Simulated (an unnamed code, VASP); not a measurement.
# AlGaN2 (P3m1) in two plane-wave programs, part 2 of 2

One calculation is typed for both programs; each brings its own data sets. How far apart do they land? The structure shown is the start of the unnamed-code relaxation below; VASP solves that cell, so the two are compared at the walk's first step.

VASP 6.6.1 and the unnamed code.

So far: Starting point; the unnamed code: relaxation, HSE06.

## 3. VASP: single point, HSE06, start cell

Level of this step: HSE06; plane waves and PAW (Al, Ga_d, N) (VASP).

The same cell, functional and mesh now go to VASP, with its own data sets.

Lines of VASP's logs that name or quote its potential files are left out.

The run reads the wave functions of an earlier VASP run, which isn't shown here.

Input file INCAR:

```
SYSTEM = AlGaN2
PREC = Accurate
ENCUT = 520
EDIFF = 1E-06
NELM = 100
ISMEAR = 0
SIGMA = 0.01
LREAL = Auto
ALGO = Normal
LHFCALC = .TRUE.
AEXX = 0.25
GGA = PE
HFSCREEN = 0.208
LASPH = .TRUE.
NBANDS = 142
PRECFOCK = Fast
LORBIT = 11
LWAVE = .FALSE.
LCHARG = .FALSE.
ISIF = 2
ISYM = 0
```

Input file POSCAR:

```
AlGaN2
1.0
    9.4400564664      0.0000000087      0.0000000000
   -4.7200282407      8.1753287088      0.0000000000
    0.0000000000      0.0000000000      5.0963180100
Al Ga N
9 9 18
Direct
    0.0000000000      0.0000000000      0.9995290698
    0.9999999995      0.3333333860      0.9995290698
    0.0000000438      0.6666666496      0.9995290698
    0.3333332814      0.9999999996      0.9995290698
    0.3333333868      0.3333333856      0.9995290698
    0.3333333252      0.6666666493      0.9995290698
    0.6666666687      0.9999999993      0.9995290698
    0.6666666682      0.3333333853      0.9995290698
    0.6666666066      0.6666666489      0.9995290698
    0.2222223028      0.1111110061      0.4972040589
    0.2222224083      0.4444443921      0.4972040589
    0.2222223466      0.7777776557      0.4972040589
    0.5555556901      0.1111110058      0.4972040589
    0.5555556896      0.4444443917      0.4972040589
    0.5555556280      0.7777776554      0.4972040589
    0.8888889715      0.1111110054      0.4972040589
    0.8888890769      0.4444443914      0.4972040589
    0.8888890153      0.7777776550      0.4972040589
    0.2222223028      0.1111110061      0.1125589100
    0.0000000000      0.0000000000      0.6271080403
    0.2222224083      0.4444443921      0.1125589100
    0.9999999995      0.3333333860      0.6271080403
    0.2222223466      0.7777776557      0.1125589100
    0.0000000438      0.6666666496      0.6271080403
    0.5555556901      0.1111110058      0.1125589100
    0.3333332814      0.9999999996      0.6271080403
    0.5555556896      0.4444443917      0.1125589100
    0.3333333868      0.3333333856      0.6271080403
    0.5555556280      0.7777776554      0.1125589100
    0.3333333252      0.6666666493      0.6271080403
    0.8888889715      0.1111110054      0.1125589100
    0.6666666687      0.9999999993      0.6271080403
    0.8888890769      0.4444443914      0.1125589100
    0.6666666682      0.3333333853      0.6271080403
    0.8888890153      0.7777776550      0.1125589100
    0.6666666066      0.6666666489      0.6271080403
```

Input file KPOINTS:

```
Automatic mesh
0
Gamma
1 1 2
0.25 0.25 0.25
```

PAW data sets: Al, Ga_d and N (PBE family, release 64).

Command:

```
export OMP_NUM_THREADS=3
mpirun -np 1 vasp_std
```

Numbers of over 12 decimals in the logs are rounded to 6 here.

What it wrote:

```text
[banner, memory and clock lines left out]
running    1 mpi-ranks, on    1 nodes
[...]
Offloading initialized ...    1 GPUs detected
[...]
LDA part: xc-table for (Slater+PW92), standard interpolation
|                                                                             |
|           W    W    AA    RRRRR   N    N  II  N    N   GGGG   !!!           |
|           W    W   A  A   R    R  NN   N  II  NN   N  G    G  !!!           |
|           W    W  A    A  R    R  N N  N  II  N N  N  G       !!!           |
|           W WW W  AAAAAA  RRRRR   N  N N  II  N  N N  G  GGG   !            |
|           WW  WW  A    A  R   R   N   NN  II  N   NN  G    G                |
|           W    W  A    A  R    R  N    N  II  N    N   GGGG   !!!           |
|                                                                             |
|     Your generating k-point grid is not commensurate with the symmetry      |
|     of the lattice. This can cause slow convergence with respect to         |
|     k-points for HF-type calculations.                                      |
[...]
|      ) and/or shift your grid to Gamma (G) (e.g. required for               |
|        hexagonal, fcc, and fcc-orthorhombic lattices).                      |
|      ) and/or set KBLOWUP = .FALSE.                                         |
|                                                                             |

 found WAVECAR, reading the header
 POSCAR, INCAR and KPOINTS ok, starting setup
[...]
reading WAVECAR
 the WAVECAR file was read successfully
 initial charge from wavefunction
 entering main loop
       N       E                     dE             d eps       ncg     rms          rms(c)
DAV:   1    -0.290138909356E+03   -0.29014E+03   -0.92120E+00  5328   0.334E+01    0.166E+01
DAV:   2    -0.290250996310E+03   -0.11209E+00   -0.17212E+00  4784   0.944E+00    0.157E+01
DAV:   3    -0.290265047748E+03   -0.14051E-01   -0.34216E-01  5928   0.263E+00    0.138E+01
DAV:   4    -0.290262731423E+03    0.23163E-02   -0.40347E-02  4312   0.755E-01    0.886E+00
[...]
DAV:  10    -0.290259794964E+03    0.89390E-05   -0.44214E-06  3264   0.140E-02    0.375E-01
DAV:  11    -0.290259792165E+03    0.27995E-05   -0.19885E-06  2280   0.106E-02    0.221E-01
DAV:  12    -0.290259791233E+03    0.93192E-06   -0.16794E-06  2304   0.919E-03
   1 F= -.29025979E+03 E0= -.29025979E+03  d E =-.227586E-12
```

Parts of OUTCAR (step 3):

```text
  Total       -3.6447120     -2.8740415     -1.8554985      0.6674149      0.0000445     -0.0000591
  in kB      -14.8469574    -11.7075840     -7.5584867      2.7187555      0.0001814     -0.0002406
  external PRESSURE =     -11.3710094 kB  Pullay stress =       0.0000000 kB

 POSITION                                       TOTAL-FORCE (eV/Angst)
 -----------------------------------------------------------------------------------
      0.00000      0.00000      5.09392         0.000020     -0.000013     -0.083724
      7.86671      2.72511      5.09392        -0.001348     -0.000294     -0.084665
     -3.14668      5.45022      5.09392        -0.000918     -0.001060     -0.084663
     -1.57334      8.17533      5.09392         0.000475      0.001324     -0.084661
      1.57334      2.72511      5.09392         0.001400     -0.000296     -0.084659
      0.00000      5.45022      5.09392         0.000025     -0.000004     -0.088061
      1.57334      8.17533      5.09392        -0.000430      0.001314     -0.084662
      4.72003      2.72511      5.09392         0.000023     -0.000012     -0.087347
      3.14669      5.45022      5.09392         0.000958     -0.001059     -0.084654
      1.57334      0.90837      2.53391         0.003112      0.001818      0.075613
      0.00000      3.63348      2.53391        -0.000024      0.003895      0.077267
     -1.57334      6.35859      2.53391         0.003376     -0.001946      0.077273
      4.72003      0.90837      2.53391        -0.000005     -0.001655      0.078097
      3.14669      3.63348      2.53391        -0.001448      0.000827      0.078077
[...]
-----------------------------------------------------------------------------------
    total drift:                                0.000005     -0.000016     -0.033381

  FREE ENERGIE OF THE ION-ELECTRON SYSTEM (eV)
  ---------------------------------------------------
  free  energy   TOTEN  =      -290.2597912328 eV

  energy  without entropy=     -290.2597912328  energy(sigma->0) =     -290.25979123

[... 3 further parts left out ...]
[key lines of the parts left out:]
E-fermi :   4.6850
```

The gap is read on the k-mesh alone, so it is an upper bound where the band edges lie off the mesh.

## 4. Differences

Known differences besides the potentials themselves: exact exchange at q = 0 is treated differently, which shows on coarse meshes; VASP keeps PBE cores, the unnamed code makes them for the functional; fixed occupations in the unnamed code, narrow Gaussian smearing in VASP; the cutoff is 420 eV in the unnamed code and 520 eV in VASP (PREC = Accurate, projectors in real space); VASP takes a coarser grid for exact exchange (PRECFOCK = Fast); VASP's log warns that its k mesh lacks the lattice's symmetry, so the two programs may sample other points. Total energies have different zeros and are not compared.

Forces on 10 of the 36 atoms, those with the largest forces and the largest differences (eV/Å; atoms numbered as in POSCAR):

```
atom        unnamed x, y, z            VASP x, y, z
 Al2  -0.026, 0.014, -0.078   -0.001, 0.000, -0.085
 Al3  -0.026, 0.014, -0.078  -0.001, -0.001, -0.085
 Al4  -0.026, 0.014, -0.078    0.000, 0.001, -0.085
 Al5  -0.026, 0.014, -0.078    0.001, 0.000, -0.085
 Al6  -0.026, 0.014, -0.078    0.000, 0.000, -0.088
 Al7  -0.026, 0.014, -0.078    0.000, 0.001, -0.085
 Al8  -0.026, 0.014, -0.078    0.000, 0.000, -0.087
 N19  0.041, -0.023, -0.003   -0.001, 0.000, -0.005
 N23  0.041, -0.023, -0.003   -0.001, 0.000, -0.005
 N27  0.041, -0.023, -0.003    0.000, 0.000, -0.005
```

The forces differ by 17 meV/Å r.m.s., which is 50.4 % of the r.m.s. force of 0.033 eV/Å (both taken over all components). VASP's last cycles still show a density residual of 2e-02, so its state may not be settled.

## 5. Results

| Quantity | Value |
| --- | --- |
| r.m.s. force difference (single point, HSE06, start cell) | 17 meV/Å |

**Reading.** The r.m.s. force difference is 17 meV/Å (single point, HSE06, start cell), beyond the 12 meV/Å picked in this series as the mark of a large difference. What causes the difference of the single point, HSE06, start cell pair stays open here. How closely two codes agree says nothing of how well the functional describes the real material.

## Rerun: the electronic cycle stopped too early and VASP summed other k points than those typed

The electronic cycle of VASP's single point in step 3 ended like this:

```text
DAV:  10    -0.290259794964E+03    0.89390E-05   -0.44214E-06  3264   0.140E-02    0.375E-01
DAV:  11    -0.290259792165E+03    0.27995E-05   -0.19885E-06  2280   0.106E-02    0.221E-01
DAV:  12    -0.290259791233E+03    0.93192E-06   -0.16794E-06  2304   0.919E-03
```

It met EDIFF = 1e-06 eV while the density's residual, rms(c) in the last column, was still 0.022. EDIFF only tests the change in energy from one step to the next, and that can pause while the density is still moving.

The log of the same run has this warning:

```text
 -----------------------------------------------------------------------------
|                                                                             |
|           W    W    AA    RRRRR   N    N  II  N    N   GGGG   !!!           |
|           W    W   A  A   R    R  NN   N  II  NN   N  G    G  !!!           |
|           W    W  A    A  R    R  N N  N  II  N N  N  G       !!!           |
|           W WW W  AAAAAA  RRRRR   N  N N  II  N  N N  G  GGG   !            |
|           WW  WW  A    A  R   R   N   NN  II  N   NN  G    G                |
|           W    W  A    A  R    R  N    N  II  N    N   GGGG   !!!           |
|                                                                             |
|     Your generating k-point grid is not commensurate with the symmetry      |
|     of the lattice. This can cause slow convergence with respect to         |
|     k-points for HF-type calculations.                                      |
|     Suggested SOLUTIONS:                                                    |
|      ) If not already the case, use automatic k-point generation,           |
|      ) and/or shift your grid to Gamma (G) (e.g. required for               |
|        hexagonal, fcc, and fcc-orthorhombic lattices).                      |
|      ) and/or set KBLOWUP = .FALSE.                                         |
|                                                                             |
 -----------------------------------------------------------------------------
```

KPOINTS asks for a 1×1×2 mesh shifted by a quarter step, which is 2 points. The lattice's rotations don't map that mesh onto itself, and even with ISYM = 0 VASP adds its images, so it ran on 12 points. The two programs therefore didn't have the same mesh.

The rerun has a tighter EDIFF and sets ISYM = -1, which keeps the points as typed. It starts from fresh semilocal orbitals, as the first run did. Changes to INCAR:

```diff
-EDIFF = 1E-06
+EDIFF = 1E-09
-NELM = 100
+NELM = 300
-ISYM = 0
+ISYM = -1
```

VASP rounds the bands to 160 for these ranks. Started by `mpirun -np 32 vasp_std`, it ends with:

```text
DAV:  22    -0.290555473105E+03   -0.39154E-08    0.15370E-10   512   0.876E-05    0.268E-04
DAV:  23    -0.290555473106E+03   -0.11420E-08    0.20486E-10   512   0.769E-05    0.140E-04
DAV:  24    -0.290555473106E+03   -0.39870E-09    0.25639E-10   512   0.682E-05
   1 F= -.29055547E+03 E0= -.29055547E+03  d E =-.442333E-37
```

The runs of the test:

| run | EDIFF (eV) | last rms(c) | k points | energy (eV) | pressure (GPa) | largest force (eV/Å) |
| --- | --- | --- | --- | --- | --- | --- |
| first run | 1e-06 | 2.2e-02 | 12 | -290.2598 | -1.14 | 0.088 |
| test | 1e-08 | 2.9e-03 | 2 | -290.5555 | -1.34 | 0.093 |
| rerun | 1e-09 | 1.4e-05 | 2 | -290.5555 | -1.34 | 0.093 |

The last step of the series changes these results by at most 0.0001 eV, 0.01 GPa and 0.001 eV/Å, which is about how well the rerun is converged in these settings. The warning on the mesh is gone from the rerun's log. The first run was on 1 × NVIDIA H100 80GB HBM3 (shared with other runs) with 1 MPI rank × 3 threads of AMD EPYC 7R13 (Zen 3), shared host. The new runs used another build of VASP 6.6.1, on 32 MPI ranks of AMD EPYC (Zen 3) in a virtual machine, shared host.

The energy goes from -290.2598 to -290.5555 eV. Single force components change by up to 0.041 eV/Å. The rerun's values are the ones to compare with the unnamed code's, although the first run had more k points.

The r.m.s. difference from the unnamed code's forces goes from 17 to 3.5 meV/Å.

[Lines on the potential files, build, host, timing and source positions are cut from VASP's logs without a mark.]

[Logs are printed without paths, hosts, clocks, repeated set-up lines and the standing remarks that a program may print on its own settings, such as how far it seeks lower states.]

[Hosts, paths, dates, database ids (printed as entryN), source tags and the programs' standing remarks are cut or masked in the printed files.]

[VASP runs that did not converge can be left out without a line of their own.]
